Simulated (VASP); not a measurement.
# Fe (P1) in VASP: single point with PBE

Aim: the single point of Fe with PBE.

All numbers are computed with VASP 6.6.1; they aren't measurements. Logs are shortened: lines on timing, memory, paths and dates and some standing lists are left out, and cuts for length are marked.

## Step 1: The cell of the first run

The typed cell holds 16 atoms: a = 5.660 Å, b = 5.660 Å, c = 5.660 Å, α = 90.00°, β = 90.00°, γ = 90.00°.

## Step 2: Single point, PBE, collinear spin, ferromagnetic start

File INCAR:

```
SYSTEM = Fe
ALGO = Normal ; EDIFF = 1E-6
ENCUT = 520 ; GGA = PE
ISIF = 2 ; ISMEAR = -1
ISPIN = 2 ; LASPH = .TRUE.
LCHARG = .FALSE. ; LMAXMIX = 4
LORBIT = 11 ; LREAL = Auto
LWAVE = .FALSE. ; MAGMOM = 2.3 2.3 2.3 2.3 2.3 2.3 2.3 2.3 2.3 2.3 2.3 2.3 2.3 2.3 2.3 2.3
NBANDS = 82 ; NELM = 150
PREC = Accurate ; SIGMA = 0.1
```

File KPOINTS:

```
k-points
0
G
  2 2 2
  0 0 0
```

File POSCAR:

```
Fe
1.0
    5.6600000000      0.0000000000      0.0000000000
    0.0000000000      5.6600000000      0.0000000000
    0.0000000000      0.0000000000      5.6600000000
Fe
16
Direct
   -0.0291166078      0.0043639576     -0.0033568905
    0.2583745583      0.2463074205      0.2271201413
   -0.0024911661     -0.0104063604      0.5027031802
    0.2792579505      0.2506007067      0.7317491166
    0.0045053004      0.5109540636      0.0028975265
    0.2501943463      0.7537279152      0.2716784452
   -0.0001590106      0.4995229682      0.5110600707
    0.2391166078      0.7636749117      0.7499823322
    0.4897879859      0.0197879859      0.0125618375
    0.7503710247      0.2586925795      0.2245583039
    0.5004240283     -0.0059717314      0.4994346290
    0.7609893993      0.2335512367      0.7375618375
    0.4966607774      0.4951943463     -0.0065194346
    0.7377031802      0.7469787986      0.2617314488
    0.5027915194      0.4987632509      0.4985512367
    0.7615901060      0.7342932862      0.7783215548
```

Potentials or basis: VASP PAW PBE potentials, release 64 (Fe).

Command:

```console
> cat potpaw_PBE.64/Fe/POTCAR > POTCAR
> mpirun -np 1 vasp_std > vasp.out
```

OUTCAR:

```text
SYSTEM = Fe
   EDIFF = 1E-6
   ENCUT = 520
   GGA = PE
   ISIF = 2
   ISMEAR = -1
   ISPIN = 2
   LASPH = .TRUE.
   LORBIT = 11
   LREAL = Auto
   NELM = 150
   PREC = Accurate

 ion  position               nearest neighbor table
   1  0.971  0.004  0.997-  12 2.29  16 2.29  10 2.30   8 2.47  14 2.47   2 2.49   6 2.63   4 2.69
                             9 2.73   5 2.80   3 2.80   3 2.87   5 2.87   9 2.94
   2  0.258  0.246  0.227-   9 2.20  13 2.36   5 2.43   1 2.49  11 2.51  15 2.51   3 2.59   7 2.60
                            10 2.79   6 2.80   4 2.81   4 2.86  10 2.88   6 2.88
   3  0.998  0.990  0.503-   8 2.34  12 2.34   6 2.35  14 2.43  16 2.51   4 2.53   2 2.59  10 2.60
                             7 2.77   1 2.80  11 2.81  11 2.85   1 2.87   7 2.89
   4  0.279  0.251  0.732-  15 2.31  11 2.32  13 2.37   9 2.38   7 2.46   3 2.53   5 2.64   1 2.69
                            12 2.73   8 2.77   2 2.81   2 2.86   8 2.91  12 2.94
   5  0.005  0.511  0.003-  16 2.26  10 2.38   8 2.42   2 2.43   6 2.48  14 2.49  12 2.57   4 2.64
                             7 2.78  13 2.79   1 2.80   1 2.87  13 2.88   7 2.88
   6  0.250  0.754  0.272-  11 2.35   3 2.35  15 2.40   7 2.43   5 2.48   9 2.50  13 2.56   1 2.63
                             8 2.71  14 2.76   2 2.80   2 2.88  14 2.90   8 2.95
   7  1.000  0.500  0.511-  12 2.40  16 2.42   8 2.43   6 2.43   4 2.46  14 2.48  10 2.55   2 2.60
                             3 2.77   5 2.78  15 2.81  15 2.85   5 2.88   3 2.89
   8  0.239  0.764  0.750-   3 2.34   5 2.42   7 2.43  11 2.43   1 2.47   9 2.51  13 2.52  15 2.55
                             6 2.71  16 2.71   4 2.77   4 2.91   6 2.95  16 2.97
   9  0.490  0.020  0.013-   2 2.20  10 2.33   4 2.38  12 2.50   6 2.50   8 2.51  14 2.52  16 2.60
                            13 2.69   1 2.73  11 2.76  11 2.91   1 2.94  13 2.97
  10  0.750  0.259  0.225-   1 2.30   9 2.33  13 2.36   5 2.38  15 2.49   7 2.55  11 2.58   3 2.60
                            12 2.76  14 2.77   2 2.79   2 2.88  14 2.90  12 2.91
  11  0.500  0.994  0.499-   4 2.32   6 2.35  14 2.36  12 2.41   8 2.43   2 2.51  10 2.58  16 2.61
                             9 2.76  15 2.80   3 2.81   3 2.85  15 2.86   9 2.91
  12  0.761  0.234  0.738-   1 2.29   3 2.34   7 2.40  11 2.41  15 2.49   9 2.50  13 2.56   5 2.57
                             4 2.73  10 2.76  16 2.84  16 2.84  10 2.91   4 2.94
  13  0.497  0.495  0.993-   2 2.36  16 2.36  10 2.36   4 2.37  14 2.49   8 2.52  12 2.56   6 2.56
                             9 2.69   5 2.79  15 2.80  15 2.86   5 2.88   9 2.97
  14  0.738  0.747  0.262-  15 2.35  11 2.36   3 2.43   1 2.47   7 2.48  13 2.49   5 2.49   9 2.52
                            16 2.74   6 2.76  10 2.77   6 2.90  10 2.90  16 2.93
  15  0.503  0.499  0.499-   4 2.31  14 2.35   6 2.40  10 2.49  12 2.49   2 2.51  16 2.54   8 2.55
                            13 2.80  11 2.80   7 2.81   7 2.85  11 2.86  13 2.86
  16  0.762  0.734  0.778-   5 2.26   1 2.29  13 2.36   7 2.42   3 2.51  15 2.54   9 2.60  11 2.61
                             8 2.71  14 2.74  12 2.84  12 2.84  14 2.93   8 2.97

  LATTYP: Found a simple cubic cell.
 ALAT       =     5.6600000000

  Lattice vectors:

 A1 = (   5.6600000000,   0.0000000000,   0.0000000000)
 A2 = (   0.0000000000,   5.6600000000,   0.0000000000)
 A3 = (   0.0000000000,   0.0000000000,   5.6600000000)

Analysis of symmetry for initial positions (statically):
=====================================================================
 Subroutine PRICEL returns:
 Original cell was already a primitive cell.

 Routine SETGRP: Setting up the symmetry group for a
 simple cubic supercell.

 Subroutine GETGRP returns: Found  1 space group operations
 (whereof  1 operations were pure point group operations)
 out of a pool of 48 trial point group operations.

The static configuration has the point symmetry C_1 .

Analysis of symmetry for dynamics (positions and initial velocities):
=====================================================================
 Subroutine PRICEL returns:
 Original cell was already a primitive cell.

 Routine SETGRP: Setting up the symmetry group for a
 simple cubic supercell.

 Subroutine GETGRP returns: Found  1 space group operations
 (whereof  1 operations were pure point group operations)
 out of a pool of 48 trial point group operations.

The dynamic configuration has the point symmetry C_1 .

Analysis of structural, dynamic, and magnetic symmetry:
=====================================================================
 Subroutine PRICEL returns:
 Original cell was already a primitive cell.

 Routine SETGRP: Setting up the symmetry group for a
 simple cubic supercell.

 Subroutine GETGRP returns: Found  1 space group operations
 (whereof  1 operations were pure point group operations)
 out of a pool of 48 trial point group operations.

The overall configuration has the point symmetry C_1 .

 Subroutine INISYM returns: Found  1 space group operations
 (whereof  1 operations are pure point group operations),
 and found     1 'primitive' translations

----------------------------------------------------------------------------------------

                                     Primitive cell

  volume of cell :     181.3215

  direct lattice vectors                    reciprocal lattice vectors
[... 63 lines left out ...]
     0.000000000  0.000000000  0.000000000

 Subroutine IBZKPT returns following result:
 ===========================================

 Found      8 irreducible k-points:

 Following reciprocal coordinates:
            Coordinates               Weight
  0.000000  0.000000  0.000000      1.000000
  0.500000  0.000000  0.000000      1.000000
  0.000000  0.500000  0.000000      1.000000
  0.000000  0.000000  0.500000      1.000000
  0.500000  0.500000  0.000000      1.000000
  0.000000  0.500000  0.500000      1.000000
  0.500000  0.000000  0.500000      1.000000
  0.500000  0.500000  0.500000      1.000000
   k-points           NKPTS =      8   k-points in BZ     NKDIM =      8   number of bands    NBANDS=     82
   number of dos      NEDOS =    301   number of ions     NIONS =     16
   total plane-waves  NPLWV =  74088
   dimension x,y,z NGX =    42 NGY =   42 NGZ =   42
   dimension x,y,z NGXF=    84 NGYF=   84 NGZF=   84
   ions per type =              16
   NGX,Y,Z   is equivalent  to a cutoff of  12.34, 12.34, 12.34 a.u.
   NGXF,Y,Z  is equivalent  to a cutoff of  24.67, 24.67, 24.67 a.u.
 SYSTEM =  Fe
   PREC   = accura    normal or accurate (medium, high low for compatibility)
   ISTART =      0    job   : 0-new  1-cont  2-samecut
   ICHARG =      2    charge: 1-file 2-atom 10-const
   ISPIN  =      2    spin polarized calculation?
   LNONCOLLINEAR =      F non collinear calculations
   LSORBIT =      F    spin-orbit coupling
   LASPH  =      T    aspherical Exc in radial PAW
   ENCUT  =  520.0 eV  38.22 Ry    6.18 a.u.  10.52 10.52 10.52*2*pi/ulx,y,z
   NELM   =    150;   NELMIN=  2; NELMDL= -5     # of ELM steps
   EDIFF  = 0.1E-05   stopping-criterion for ELM
   LREAL  =      T    real-space projection
   EDIFFG = 0.1E-04   stopping-criterion for IOM
   NSW    =      0    number of steps for IOM
[... 5 lines left out ...]
   TEBEG  =    0.0;   TEEND  =   0.0 temperature during run
   PSTRESS=    0.0 pullay stress
   NELECT =     128.0000    total number of electrons
   NUPDOWN=      -1.0000    fix difference up-down
   EMIN   =  10.00;   EMAX   =-10.00  energy-range for DOS
   EFERMI =   0.00;   METHOD = LEGACY
   ISMEAR =    -1;   SIGMA  =   0.10  broadening in eV -4-tet -1-fermi 0-gaus
   EFERMI_NEDOS =   21; number of points for ismear=-14 and -15
   IALGO  =     38    algorithm
   IMIX   =      4    mixing-type and parameters
     AMIX     =   0.40;   BMIX     =  1.00
     AMIX_MAG =   1.60;   BMIX_MAG =  1.00
  volume/ion in A,a.u.               =      11.33        76.48
  Fermi-wavevector in a.u.,A,eV,Ry     =   1.457678  2.754613 28.910018  2.124826
  Thomas-Fermi vector in A             =   2.574452
   LORBIT       =     11    0 simple, 1 ext, 2 COOP (PROOUT), +10 PAW based schemes
   GGA     = PE    functional components
   LHFCALC =     F    Hartree Fock is set to
   AEXX    =    0.0000 exact exchange contribution
   IVDW    =     0    specifies the selected vdW correction
   LEPSILON=     F    determine dielectric tensor
   LRPA    =     F    only Hartree local field effects (RPA)
 spin polarized calculation
  energy-cutoff  :      520.00
  volume of cell :      181.32
 maximum number of plane-waves:      4945
   NGX = 21   NGY = 21   NGZ = 21

 number of electron     128.0000008 magnetization      32.2127319

 Free energy of the ion-electron system (eV)
  ---------------------------------------------------
  ext. energy  EPLUGINS =         0.00000000
  ---------------------------------------------------
  free energy    TOTEN  =      -130.27420127 eV

  energy without entropy =     -129.89849450  energy(sigma->0) =     -130.08634789

 E-fermi :   6.1302     XC(G=0): -13.1111

 val. band max:        6.1211233423   @ k =   0.0000   0.0000   0.0000
 cond. band min:       6.1341271869   @ k =   0.0000   0.0000   0.0000
 fundamental gap:      0.0130038446
 Fermi energy:         6.1302478959

 spin component 1

 k-point     1 :       0.0000    0.0000    0.0000
  band No.  band energies     occupation
      1      -2.5680      1.00000
      2       0.9588      1.00000
      3       0.9740      1.00000
      4       0.9786      1.00000
      5       0.9921      1.00000
      6       1.0070      1.00000
[... 621 lines left out ...]
     75       5.5434      0.99718
     76       5.5650      0.99650
 Fermi energy:         6.1302478959

 spin component 2

 k-point     1 :       0.0000    0.0000    0.0000
  band No.  band energies     occupation
      1      -2.4319      1.00000
      2       1.6527      1.00000
      3       1.6947      1.00000
      4       1.7644      1.00000
      5       1.7757      1.00000
      6       1.8296      1.00000
[... 621 lines left out ...]
     75       7.6633      0.00000
     76       7.6972      0.00000
 [bands above 76 left out]

------------------------ aborting loop because EDIFF is reached ----------------------------------------

  FORCE on cell =-STRESS in cart. coord.  units (eV):
  Direction    XX          YY          ZZ          XY          YZ          ZX
  --------------------------------------------------------------------------------------
  -------------------------------------------------------------------------------------
  Total        0.9870323      1.3308865      0.2870043     -0.7050657      0.1158280     -0.4785908
  in kB        8.7215299     11.7598640      2.5360023     -6.2300406      1.0234691     -4.2288829
  external PRESSURE =       7.6724654 kB  Pullay stress =       0.0000000 kB

 VOLUME and BASIS-vectors are now :
 -----------------------------------------------------------------------------
  energy-cutoff  :      520.00
  volume of cell :      181.32
      direct lattice vectors                 reciprocal lattice vectors
     5.660000000  0.000000000  0.000000000     0.176678445  0.000000000  0.000000000
     0.000000000  5.660000000  0.000000000     0.000000000  0.176678445  0.000000000
     0.000000000  0.000000000  5.660000000     0.000000000  0.000000000  0.176678445

 POSITION                                       TOTAL-FORCE (eV/Angst)
 -----------------------------------------------------------------------------------
      5.49520      0.02470      5.64100         1.796411     -0.211366      0.505431
      1.46240      1.39410      1.28550        -1.175519      0.494466      1.367561
      5.64590      5.60110      2.84530        -0.051083      0.745974     -0.495117
      1.58060      1.41840      4.14170        -1.663798     -0.000621      0.620439
      0.02550      2.89200      0.01640         0.395915     -0.696610      0.128103
      1.41610      4.26610      1.53770        -0.254447     -0.258489     -1.192070
[... 8 lines left out ...]
      2.84580      2.82300      2.82180         0.209919      0.014580      0.027527
      4.31060      4.15610      4.40530        -1.316924      0.631601     -1.393096
 -----------------------------------------------------------------------------------
    total drift:                               -0.002764     -0.001258     -0.001681

  FREE ENERGIE OF THE ION-ELECTRON SYSTEM (eV)
  ---------------------------------------------------
  free  energy   TOTEN  =      -130.2742012696 eV

  energy  without entropy=     -129.8984945021  energy(sigma->0) =     -130.08634789

 total charge

# of ion       s       p       d       tot
------------------------------------------
    1        0.494   0.534   6.305   7.333
    2        0.489   0.523   6.293   7.305
    3        0.485   0.522   6.285   7.292
    4        0.491   0.526   6.295   7.312
    5        0.487   0.524   6.288   7.300
    6        0.485   0.519   6.278   7.282
[... 8 lines left out ...]
   15        0.486   0.524   6.283   7.292
   16        0.497   0.535   6.306   7.338
--------------------------------------------------
tot          7.836   8.431 100.656 116.923

 magnetization (x)

# of ion       s       p       d       tot
------------------------------------------
    1       -0.018  -0.053   2.006   1.935
    2       -0.016  -0.055   2.058   1.987
    3       -0.017  -0.054   2.091   2.020
    4       -0.017  -0.055   2.075   2.003
    5       -0.017  -0.053   2.105   2.034
    6       -0.016  -0.056   2.141   2.069
[... 8 lines left out ...]
   15       -0.017  -0.054   2.108   2.037
   16       -0.016  -0.054   2.022   1.952
--------------------------------------------------
tot         -0.263  -0.867  33.305  32.176
```

Run time: 30 min. Hardware: 1 thread of Intel Xeon 6975P-C (Granite Rapids), shared host; peak memory 0.45 GiB.

What came out:

- Free energy: -130.2742 eV
- Pressure: 0.8 GPa
- Largest force: 2.108 eV/Å
- Net moment: 32.21 μB per cell
- Site moments: Fe +1.94, +1.99, +2.02, +2.00, +2.03, +2.07, +2.11, +1.91, +2.01, +1.98, +2.04, +1.95 (equal values listed once) μB
- Valence electrons inside the program's atomic spheres: Fe 7.33, 7.30, 7.29, 7.31, 7.28, 7.25, 7.36, 7.32, 7.34 (equal values listed once)

Forces in eV/Å, atoms in the order of the input:
```
Fe   1.796 -0.211  0.505
Fe  -1.176  0.494  1.368
Fe  -0.051  0.746 -0.495
Fe  -1.664 -0.001  0.620
Fe   0.396 -0.697  0.128
Fe  -0.254 -0.258 -1.192
Fe   0.153 -0.348 -0.643
Fe   0.778 -0.502  0.581
Fe   0.521 -1.772 -1.016
Fe   0.156 -0.069  1.569
Fe   0.458  0.196  0.097
Fe  -0.522  0.887  0.147
Fe   0.051  0.785  0.075
Fe   0.463  0.102 -0.379
Fe   0.210  0.015  0.028
Fe  -1.317  0.632 -1.393
```

Levels at points of the mesh, in eV from the Fermi level:
Spin up:
| k point | band 77 | band 78 | band 79 | band 80 |
| --- | --- | --- | --- | --- |
| (0.00, 0.00, 0.00) | 0.00 | 0.02 | 0.09 | 0.13 |
| (0.50, 0.00, 0.00) | -0.25 | -0.23 | -0.20 | -0.13 |
| (0.00, 0.50, 0.00) | -0.31 | -0.24 | -0.19 | -0.10 |
| (0.00, 0.00, 0.50) | -0.25 | -0.24 | -0.19 | -0.13 |
| (0.50, 0.50, 0.00) | -0.72 | -0.68 | -0.64 | -0.63 |
| (0.00, 0.50, 0.50) | -0.77 | -0.75 | -0.72 | -0.63 |
| (0.50, 0.00, 0.50) | -0.78 | -0.73 | -0.70 | -0.69 |
| (0.50, 0.50, 0.50) | -0.54 | -0.51 | -0.50 | -0.45 |
Spin down:
| k point | band 46 | band 47 | band 48 | band 49 | band 50 | band 51 |
| --- | --- | --- | --- | --- | --- | --- |
| (0.00, 0.00, 0.00) | -0.19 | -0.12 | -0.10 | 0.27 | 0.30 | 0.35 |
| (0.50, 0.00, 0.00) | -0.60 | -0.42 | -0.34 | 0.45 | 0.54 | 0.59 |
| (0.00, 0.50, 0.00) | -0.68 | -0.18 | -0.15 | 0.43 | 0.49 | 0.52 |
| (0.00, 0.00, 0.50) | -0.58 | -0.31 | -0.27 | 0.35 | 0.39 | 0.51 |
| (0.50, 0.50, 0.00) | -0.51 | -0.32 | -0.29 | 0.26 | 0.29 | 0.37 |
| (0.00, 0.50, 0.50) | -0.42 | -0.31 | -0.28 | 0.26 | 0.29 | 0.32 |
| (0.50, 0.00, 0.50) | -0.45 | -0.42 | -0.24 | 0.23 | 0.30 | 0.34 |
| (0.50, 0.50, 0.50) | -1.40 | -1.32 | -1.29 | 0.91 | 0.95 | 1.00 |

Caveat: the k points lie up to 0.56 Å⁻¹ apart; the highest band isn't always empty, so the run may have too few bands; forces of over 1 eV/Å act on the atoms, so gaps and moduli don't describe the material at rest.

A second look at the settings:

There is a warning in the output of the VASP run above:

```
Your highest band is occupied at some k-points! Unless you are
performing a calculation for an insulator or semiconductor, without
unoccupied bands, you have included TOO FEW BANDS!! Please increase
the parameter NBANDS in file INCAR to ensure that the highest band
is unoccupied at all k-points. It is always recommended to include
a few unoccupied bands to accelerate the convergence of
molecular-dynamics runs (even for insulators or semiconductors),
since the presence of unoccupied bands improves wavefunction
prediction and helps to suppress 'band-crossings'.
```

With 82 bands the highest one wasn't always empty. A run without an empty band can't tell whether further states should be occupied, and if they should, its results are off.

So the calculation was run again with this line in the INCAR, and nothing else changed:

```
NBANDS = 115
```

The warning no longer appears.

|  | first run | second run |
| --- | --- | --- |
| energy per atom, σ → 0 (eV) | -8.1304 | -8.1302 |
| pressure (GPa) | 0.77 | 1.28 |
| size of the cell's net moment (μB) | 32.21 | 32.62 |
| largest force on an atom (eV/Å) | 2.108 | 2.107 |

With the change the net moment rises by 0.41 μB and the pressure rises by 0.51 GPa. As far as this setting goes, the second run's values are the better ones. The other settings and the input cell are as before, and weren't tested.

Both runs used VASP 6.6.1, the later one in a build with local bug fixes that don't change this comparison. The second took 12 min on one core of an Intel Xeon 6975P-C, on a shared host.
